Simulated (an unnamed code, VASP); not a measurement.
# Cross-check of HfPbO3 between VASP and the unnamed code

Wanted: the spread between two codes on one cell, functional and k mesh. The cell is taken from a series of runs on this material, whose earlier steps may have relaxed or scaled it; both programs get it as it stands.

Program: the unnamed code. Level of theory: plane waves, with VASP 6.6.1 beside it; G0W0 gap at LDA. Results are calculated unless marked as measured.

## Step 1: Set-up

Symmetry: Pm-3m, No. 221, cubic system. Conventional cell: a = 4.155 Å, b = 4.155 Å, c = 4.155 Å, α = 90.00°, β = 90.00°, γ = 90.00°. Nearest to Hf lie 6 O at 2.08 Å. Nearest to Pb lie 12 O at 2.94 Å. O has 2 Hf at 2.08 Å nearest. Farther neighbours and most contacts between anions are not listed.

Structure file:

```xyz
5
Lattice="4.1555 0.0000 0.0000 0.0000 4.1555 0.0000 0.0000 0.0000 4.1555" Properties=species:S:1:pos:R:3 pbc="T T T"
Hf    2.0777    2.0777    2.0777
Pb    0.0000    0.0000    0.0000
O     0.0000    2.0777    2.0777
O     2.0777    0.0000    2.0777
O     2.0777    2.0777    0.0000
```

## Step 2: VASP: G0W0 gap, LDA

Quasiparticle shifts depend on high empty states and on the cores, so they are the hardest test of two PAW sets.

Lines of VASP's logs that name or quote its potential files are left out.

File INCAR:

```
SYSTEM = HfPbO3
PREC = Accurate
ENCUT = 440
ISMEAR = 0
SIGMA = 0.01
LREAL = .FALSE.
GGA = CA
NBANDS = 70
LASPH = .TRUE.
ALGO = EVGW0
NELMGW = 1
ENCUTGW = 114.29
NOMEGA = 64
PRECFOCK = Fast
NBANDSGW = 31
LWAVE = .FALSE.
LCHARG = .FALSE.
```

File POSCAR:

```
HfPbO3
1.0
    4.1554810000      0.0000000000      0.0000000000
    0.0000000000      4.1554810000      0.0000000000
    0.0000000000      0.0000000000      4.1554810000
Hf Pb O
1 1 3
Direct
    0.5000000000      0.5000000000      0.5000000000
    0.0000000000      0.0000000000      0.0000000000
    0.0000000000      0.5000000000      0.5000000000
    0.5000000000      0.0000000000      0.5000000000
    0.5000000000      0.5000000000      0.0000000000
```

File KPOINTS:

```
Automatic mesh
0
Gamma
2 2 2
0 0 0
```

PAW data sets: Hf_sv_GW, Pb_d_GW and O_GW (LDA family, release 64).

On the command line:

```
$ export OMP_NUM_THREADS=3
$ mpirun -np 1 vasp_std
```

Numbers of over 12 decimals in the logs are rounded to 6 here.

The program printed:

```text
[banner, memory and clock lines left out]
running    1 mpi-ranks, on    1 nodes
 distrk:  each k-point on    1 cores,    1 groups
 distr:  one band on    1 cores,    1 groups
 Offloading initialized ...    1 GPUs detected
 POSCAR found type information on POSCAR HfPbO
 POSCAR found :  3 types and       5 ions
|                                                                             |
|           W    W    AA    RRRRR   N    N  II  N    N   GGGG   !!!           |
|           W    W   A  A   R    R  NN   N  II  NN   N  G    G  !!!           |
|           W    W  A    A  R    R  N N  N  II  N N  N  G       !!!           |
|           W WW W  AAAAAA  RRRRR   N  N N  II  N  N N  G  GGG   !            |
|           WW  WW  A    A  R   R   N   NN  II  N   NN  G    G                |
|           W    W  A    A  R    R  N    N  II  N    N   GGGG   !!!           |
|                                                                             |
|     The default for ENCUTGWSOFT is different in this version of VASP.       |
|     please manually set ENCUTGWSOFT =114.29 in the INCAR file.              |
|                                                                             |

 LDA part: xc-table for (Slater(with rela. corr.)+CA(PZ))
 , standard interpolation
 found WAVECAR, reading the header
 POSCAR, INCAR and KPOINTS ok, starting setup
 FFT: planning ... GRIDC
 FFT: planning ... GRID_SOFT
 FFT: planning ... GRID
 reading WAVECAR
 the WAVECAR file was read successfully
 initial charge from wavefunction

 The Fermi energy was updated, please check that it is located mid-gap
 values below the HOMO (VB) or above the LUMO (CB) will cause erroneous energies
 E-fermi :   4.6157

 calculate exact exchange contribution
 the WAVEDER file was read successfully
|                                                                             |
|           W    W    AA    RRRRR   N    N  II  N    N   GGGG   !!!           |
|           W    W   A  A   R    R  NN   N  II  NN   N  G    G  !!!           |
|           W    W  A    A  R    R  N N  N  II  N N  N  G       !!!           |
|           W WW W  AAAAAA  RRRRR   N  N N  II  N  N N  G  GGG   !            |
|           WW  WW  A    A  R   R   N   NN  II  N   NN  G    G                |
|           W    W  A    A  R    R  N    N  II  N    N   GGGG   !!!           |
|                                                                             |
|     Automatic setting of frequency mesh for GW failed. Frequency mesh       |
|     properly not suitable for determining QP energies. Consider             |
|     increasing number of kpoints.                                           |
|                                                                             |

energies w=
    0.000    0.000    1.516    0.000    3.028    0.000    4.533    0.000
    6.029    0.000    7.512    0.000    8.981    0.000   10.432    0.000
   11.866    0.000   13.281    0.000   14.676    0.000   16.053    0.000
   17.410    0.000   18.749    0.000   20.072    0.000   21.379    0.000
   22.672    0.000   23.954    0.000   25.226    0.000   26.490    0.000
   27.749    0.000   29.005    0.000   30.262    0.000   31.522    0.000
   32.788    0.000   34.063    0.000   35.350    0.000   36.654    0.000
   37.978    0.000   39.326    0.000   40.703    0.000   42.114    0.000
   43.564    0.000   45.058    0.000   46.605    0.000   48.210    0.000
   49.883    0.000   51.631    0.000   53.468    0.000   55.404    0.000
   57.453    0.000   59.632    0.000   61.959    0.000   64.457    0.000
   67.153    0.000   70.077    0.000   73.268    0.000   76.771    0.000
   80.645    0.000   84.958    0.000   89.797    0.000   95.277    0.000
  101.539    0.000  108.774    0.000  117.235    0.000  127.268    0.000
  139.360    0.000  154.219    0.000  172.909    0.000  197.115    0.000
  229.668    0.000  275.719    0.000  345.727    0.000  464.682    0.000
 responsefunction array rank=     208
 LDA part: xc-table for (Slater(with rela. corr.)+CA(PZ))
 , standard interpolation

 allocating  64 responsefunctions rank=   208
 shmem allocating  64 responsefunctions rank=   208
 response function shared by NCSHMEM nodes    1
 Doing            64  frequencies on each core in blocks of            64
NQ=   1    0.0000    0.0000    0.0000,
|.........|.........|.........|.........|.........|.........|.........|.........
 performed         34000 updates of chi_q(r,r)
 total number of BLAS operations         11.43 Gflops
NQ=   2    0.5000    0.0000    0.0000,
|.........|.........|.........|.........|.........|.........|.........|.........
 performed         86000 updates of chi_q(r,r)
 total number of BLAS operations         26.77 Gflops
NQ=   3    0.5000    0.5000    0.0000,
|.........|.........|.........|.........|.........|.........|.........|.........
 performed        138000 updates of chi_q(r,r)
 total number of BLAS operations         42.75 Gflops
NQ=   4    0.5000    0.5000    0.5000,
|.........|.........|.........|.........|.........|.........|.........|.........
 performed        172000 updates of chi_q(r,r)
 total number of BLAS operations         54.75 Gflops
 resolving degeneracies of screened two electron integrals

 calculate QP shifts <psi_nk| G(iteration)W_0 |psi_nk>: iteration 1
 entering main loop
```

OUTCAR, selected parts (step 2):

```text
ion  position               nearest neighbor table
   1  0.500  0.500  0.500-   3 2.08   4 2.08   5 2.08   5 2.08   4 2.08   3 2.08
   2  0.000  0.000  0.000-
   3  0.000  0.500  0.500-   1 2.08   1 2.08
   4  0.500  0.000  0.500-   1 2.08   1 2.08
   5  0.500  0.500  0.000-   1 2.08   1 2.08

  LATTYP: Found a simple cubic cell.
 ALAT       =     4.1554810000

 Subroutine GETGRP returns: Found 48 space group operations
 (whereof 48 operations were pure point group operations)

The static configuration has the point symmetry O_h .

 Found      4 irreducible k-points:

   k-points           NKPTS =      4   k-points in BZ     NKDIM =      8   number of bands    NBANDS=     70

   dimension x,y,z NGX =    28 NGY =   28 NGZ =   28
   dimension x,y,z NGXF=    56 NGYF=   56 NGZF=   56

   ENCUT  =  440.0 eV  32.34 Ry    5.69 a.u.   7.11  7.11  7.11*2*pi/ulx,y,z

   NELECT =      46.0000    total number of electrons

  energy-cutoff  :      440.00
  volume of cell :       71.76
      direct lattice vectors                 reciprocal lattice vectors
     4.155481000  0.000000000  0.000000000     0.240646029  0.000000000  0.000000000
     0.000000000  4.155481000  0.000000000     0.000000000  0.240646029  0.000000000
     0.000000000  0.000000000  4.155481000     0.000000000  0.000000000  0.240646029

 k-points in reciprocal lattice and weights: Automatic mesh
   0.00000000  0.00000000  0.00000000       0.125
   0.50000000  0.00000000  0.00000000       0.375
   0.50000000  0.50000000  0.00000000       0.375
   0.50000000  0.50000000  0.50000000       0.125

 E-fermi :   4.6157

 QP shifts <psi_nk| G(iteration)W_0 |psi_nk>: iteration 1
 for sc-GW calculations column KS-energies equals QP-energies in previous step
 and V_xc(KS)=  KS-energies - (<T + V_ion + V_H > + <T+V_H+V_ion>^1  + <V_x>^1)
 k-point   1 :       0.0000    0.0000    0.0000
  band No.  KS-energies  QP-energies   sigma(KS)   V_xc(KS)     V^pw_x(r,r')   Z            occupation Imag(sigma)
    ...
     20       2.5282       2.4660     -18.5260     -18.4430     -23.6090       0.7489       2.0000       0.7730
     21       3.0821       2.9751     -20.1436     -20.0024     -25.5810       0.7576       2.0000       0.7370
     22       3.0821       2.9751     -20.1436     -20.0024     -25.5810       0.7576       2.0000       0.7370
     23       3.0821       2.9751     -20.1436     -20.0024     -25.5810       0.7576       2.0000       0.7370
     24       7.3625       9.1751     -11.1207     -13.3360      -7.1956       0.8182       0.0000      -0.5016
     25       7.3625       9.1751     -11.1207     -13.3360      -7.1956       0.8182       0.0000      -0.5016
     26       7.3625       9.1751     -11.1207     -13.3360      -7.1956       0.8182       0.0000      -0.5016
     27       9.7909      11.0394     -11.7682     -13.3077      -8.3962       0.8109       0.0000      -0.5985
    ...

 k-point   2 :       0.5000    0.0000    0.0000
  band No.  KS-energies  QP-energies   sigma(KS)   V_xc(KS)     V^pw_x(r,r')   Z            occupation Imag(sigma)
    ...
     20       2.2799       2.0846     -18.0305     -17.7706     -23.0319       0.7517       2.0000       0.7812
     21       3.0522       2.9610     -19.9590     -19.8381     -25.3242       0.7545       2.0000       0.7377
     22       3.0522       2.9610     -19.9590     -19.8381     -25.3242       0.7545       2.0000       0.7377
     23       3.4440       3.3573     -18.5429     -18.4293     -22.7483       0.7632       2.0000       0.6157
     24       5.7166       6.5172      -9.8779     -10.8456      -6.7644       0.8273       0.0000      -0.4002
     25       7.4149       9.2846     -11.1211     -13.4092      -7.1601       0.8171       0.0000      -0.5070
     26       8.5227       9.8405     -12.2661     -13.9062      -9.1760       0.8035       0.0000      -0.4826
     27       8.5227       9.8405     -12.2661     -13.9062      -9.1760       0.8035       0.0000      -0.4826
    ...

 k-point   3 :       0.5000    0.5000    0.0000
  band No.  KS-energies  QP-energies   sigma(KS)   V_xc(KS)     V^pw_x(r,r')   Z            occupation Imag(sigma)
    ...
     20       1.4069       1.2165     -17.1038     -16.8541     -21.8881       0.7627       2.0000       0.8195
     21       1.8602       1.5159     -16.6635     -16.2207     -20.4205       0.7776       2.0000       0.6502
     22       2.5020       2.2907     -20.0248     -19.7466     -25.5988       0.7594       2.0000       0.7775
     23       3.5148       3.5968     -19.4796     -19.5891     -24.4716       0.7490       2.0000       0.6954
     24       7.6461       8.5057      -8.9861     -10.0245      -5.5424       0.8277       0.0000      -0.4689
     25       7.8263       8.9657     -12.6721     -14.0914      -9.9649       0.8028       0.0000      -0.4240
     26       7.8263       8.9657     -12.6721     -14.0914      -9.9649       0.8028       0.0000      -0.4240
     27       9.7163      11.8210     -13.5162     -16.1655      -9.5977       0.7944       0.0000      -0.6171
    ...

 k-point   4 :       0.5000    0.5000    0.5000
  band No.  KS-energies  QP-energies   sigma(KS)   V_xc(KS)     V^pw_x(r,r')   Z            occupation Imag(sigma)
    ...
     20      -0.3933      -0.6185     -18.6422     -18.3479     -24.3128       0.7651       2.0000       0.9935
     21       3.4915       3.5982     -19.4244     -19.5669     -24.3846       0.7484       2.0000       0.6945
     22       3.4915       3.5982     -19.4244     -19.5669     -24.3846       0.7484       2.0000       0.6945
     23       3.4915       3.5982     -19.4244     -19.5669     -24.3846       0.7484       2.0000       0.6945
     24       9.0618      10.3182     -11.9203     -13.4749      -8.6636       0.8082       0.0000      -0.5416
     25       9.0618      10.3182     -11.9203     -13.4749      -8.6636       0.8082       0.0000      -0.5416
     26       9.0618      10.3182     -11.9203     -13.4749      -8.6636       0.8082       0.0000      -0.5416
     27      11.1771      13.4794     -13.8250     -16.7383      -9.4458       0.7903       0.0000      -0.7646
    ...
```

## A fault in the set-up: too few frequencies

One thing was left open. The log of VASP's run of step 2 says:

```text
 -----------------------------------------------------------------------------
|                                                                             |
|           W    W    AA    RRRRR   N    N  II  N    N   GGGG   !!!           |
|           W    W   A  A   R    R  NN   N  II  NN   N  G    G  !!!           |
|           W    W  A    A  R    R  N N  N  II  N N  N  G       !!!           |
|           W WW W  AAAAAA  RRRRR   N  N N  II  N  N N  G  GGG   !            |
|           WW  WW  A    A  R   R   N   NN  II  N   NN  G    G                |
|           W    W  A    A  R    R  N    N  II  N    N   GGGG   !!!           |
|                                                                             |
|     Automatic setting of frequency mesh for GW failed. Frequency mesh       |
|     properly not suitable for determining QP energies. Consider             |
|     increasing number of kpoints.                                           |
|                                                                             |
 -----------------------------------------------------------------------------
```

NOMEGA = 64 has to cover frequencies up to 465 eV, and near 10 eV its points are 1.45 eV apart. Its first step, 1.52 eV, is too large beside a starting gap of 2.20 eV. The warning suggests more k points, but the grid itself can be refined on the same mesh. Unless CSHIFT is set, fewer frequencies also mean a wider broadening of the response, and a wide broadening shifts the quasiparticle levels.

The rerun takes more frequencies, sets the end of the grid's dense part (OMEGAMAX), and fixes CSHIFT so that grid and broadening can be tested one at a time. After a fresh ground state and empty bands, the GW step runs with these changes:

```diff
-NOMEGA = 64
+NOMEGA = 384
+MAXMEM = 1400
+OMEGAMAX = 30
+CSHIFT = 0.2
```

MAXMEM only caps each rank's memory. Started by `mpirun -np 7 vasp_std`, it gives these band edges in OUTCAR:

```text
 k-point   3 :       0.5000    0.5000    0.0000
  band No.  KS-energies  QP-energies   sigma(KS)   V_xc(KS)     V^pw_x(r,r')   Z            occupation Imag(sigma)
    ...
     23       3.5147       3.8668     -19.0910     -19.5894     -24.4717       0.7064       2.0000       0.0665
    ...
 k-point   2 :       0.5000    0.0000    0.0000
  band No.  KS-energies  QP-energies   sigma(KS)   V_xc(KS)     V^pw_x(r,r')   Z            occupation Imag(sigma)
    ...
     24       5.7166       6.2618     -10.1526     -10.8456      -6.7643       0.7866       0.0000      -0.0406
```

The series that tests it:

| run | NOMEGA | OMEGAMAX (eV) | CSHIFT (eV) | spacing near 10 eV (eV) | grid warning | gap (eV) |
| --- | --- | --- | --- | --- | --- | --- |
| first run | 64 | default | default | 1.45 | yes | 2.919 |
| the same again | 64 | default | default | 1.45 | yes | 2.919 |
| test | 192 | 30 | 0.4 | 0.31 | no | 2.417 |
| test | 192 | 30 | 0.2 | 0.31 | no | 2.399 |
| rerun | 384 | 30 | 0.2 | 0.15 | no | 2.395 |

Doubling the grid from 192 to 384 points moves the gap by 4 meV, and the warning is gone. Halving the broadening from 0.4 to 0.2 eV moves it by 17 meV. That leaves about 0.02 eV of doubt from the frequency integration. Differences are taken before rounding. The first run was on 1 × NVIDIA H100 80GB HBM3 (shared with other runs) with 1 MPI rank × 3 threads of AMD EPYC 7R13 (Zen 3), shared host. The new runs used another build of VASP 6.6.1, on 7 MPI ranks of AMD EPYC (Zen 4) in a virtual machine, shared host.

The quasiparticle gap on this mesh is 2.40 eV, not 2.92 eV: the first grid put it 0.52 eV (22 %) too high. The smallest direct gap goes from 3.16 to 2.65 eV. Any other number that rests on VASP's first quasiparticle levels is still that of the coarse grid. The reruns keep the bands, response cutoff and k mesh of the first, so they say nothing about convergence in those.

(Continued in part 2 of 2.)

[Lines on the potential files, build, host, timing and source positions are cut from VASP's logs without a mark.]

[Logs are printed without paths, hosts, clocks, repeated set-up lines and the standing remarks that a program may print on its own settings, such as how far it seeks lower states.]

[Hosts, paths, dates, database ids (printed as entryN), source tags and the programs' standing remarks are cut or masked in the printed files.]
